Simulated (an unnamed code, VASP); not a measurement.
Two plane-wave programs on Eu3Si

The input INCAR:

```
SYSTEM = Eu3Si
  PREC = Accurate
  ENCUT = 520
  EDIFF = 1E-7
  ISMEAR = 0
  SIGMA = 0.05
  LREAL = .False.
  LASPH = .True.
  NELM = 150
  ALGO = Normal
  ISIF = 2
  LWAVE = .False.
  LCHARG = .False.
  ISPIN = 2
  MAGMOM = 7.65 7.65 7.65 0
  LORBIT = 11
  LMAXMIX = 6
  GGA = PS
  NBANDS = 40
```

KPOINTS

```
Automatic mesh
0
Gamma
  6 6 6
  0 0 0
```

File POSCAR:

```
Eu3Si
1.0
    4.7754454554      0.0000000000      0.0000000000
    0.0000000000      4.7754454554      0.0000000000
    0.0000000000      0.0000000000      4.7754454554
Eu Si
3 1
Direct
    0.0000000000      0.5000000000      0.5000000000
    0.5000000000      0.5000000000      0.0000000000
    0.5000000000      0.0000000000      0.5000000000
    0.0000000000      0.0000000000      0.0000000000
```

Input for the unnamed code:

```yaml
crystal:
  lattice:
    - [4.7754454554, 0.0, 0.0]
    - [0.0, 4.7754454554, 0.0]
    - [0.0, 0.0, 4.7754454554]
  atoms:
    - { symbol: Eu, position: [0.0, 0.5, 0.5], spin: 7.65 }
    - { symbol: Eu, position: [0.5, 0.5, 0.0], spin: 7.65 }
    - { symbol: Eu, position: [0.5, 0.0, 0.5], spin: 7.65 }
    - { symbol: Si, position: [0.0, 0.0, 0.0] }
basis:
  ecutwfc: 420
  ecutrho_ratio: 4
kpoints:
  mp_grid: { grid: [6, 6, 6] }
hamiltonian:
  xc: pbesol
scf:
  occupations: { method: gaussian, width: 0.05 }
output:
  forces: true
  stress: true
  eigenvalues: true
  populations: true
magnetization:
  spin_polarized: true
```

Alike in both runs: task single point; functional PBEsol; k mesh 6 × 6 × 6; occupations gaussian, width 0.05 eV; collinear spin.

|  | VASP | unnamed code |
| --- | --- | --- |
| version | VASP 6.6.1 | unnamed code |
| potentials or method | VASP PAW PBE potentials, release 64 (Eu, Si) | scalar-relativistic, plane waves, PAW |
| plane-wave cutoff (eV) | 520 | 420 |
| valence electrons in the cell | 55 | 55 |

|  | VASP | unnamed code | unnamed code less VASP |
| --- | --- | --- | --- |
| gap on the k mesh at the Fermi level (eV) | none | none | - |
| pressure (GPa) | -1.6 | -1.3 | +0.24 |
| net moment per atom (μB) | 5.39 | 5.39 | +0.001 |
| size of the moment on the site where the two differ most (μB) | 6.68 | 6.96 | +0.282 |

VASP's potentials were made for PBE, not for PBEsol. Site moments also hang on the region over which each program counts them. A gap of «none» marks a metal or a gap that the smearing closes. The unnamed code's warnings: given moment on shells.

Neither program's run includes spin-orbit coupling. Noted on VASP's run: too few bands were computed for a metal, which may touch its energy and stress.

Cost of the runs:

- unnamed code: 10 s of wall time on 4 threads (processor not recorded), started by `dft run input.yaml --threads 4 --pin off --max-ram 4096MiB --backend cpu --events-out ev --progress --plain --runs-dir out`.

Each time is that of a single run on a shared host, so it is rough. A run may also have computed things that aren't shown. The unnamed code was a development build.

Follow-up:

The output of the VASP run above holds a warning:

```
Your highest band is occupied at some k-points! Unless you are
performing a calculation for an insulator or semiconductor, without
unoccupied bands, you have included TOO FEW BANDS!! Please increase
the parameter NBANDS in file INCAR to ensure that the highest band
is unoccupied at all k-points. It is always recommended to include
a few unoccupied bands to accelerate the convergence of
molecular-dynamics runs (even for insulators or semiconductors),
since the presence of unoccupied bands improves wavefunction
prediction and helps to suppress 'band-crossings'.
```

With 40 bands the highest one wasn't always empty. A run without an empty band can't tell whether further states should be occupied, and if they should, its results are off.

The run was repeated with this line in the INCAR, and nothing else changed:

```
NBANDS = 56
```

The warning no longer appears.

|  | first run | second run |
| --- | --- | --- |
| pressure (GPa) | -1.56 | -1.53 |
| size of the cell's net moment (μB) | 21.57 | 21.57 |

Here the values hardly move, which could only be known by checking.

Both runs used VASP 6.6.1, the later one in a build with local bug fixes.
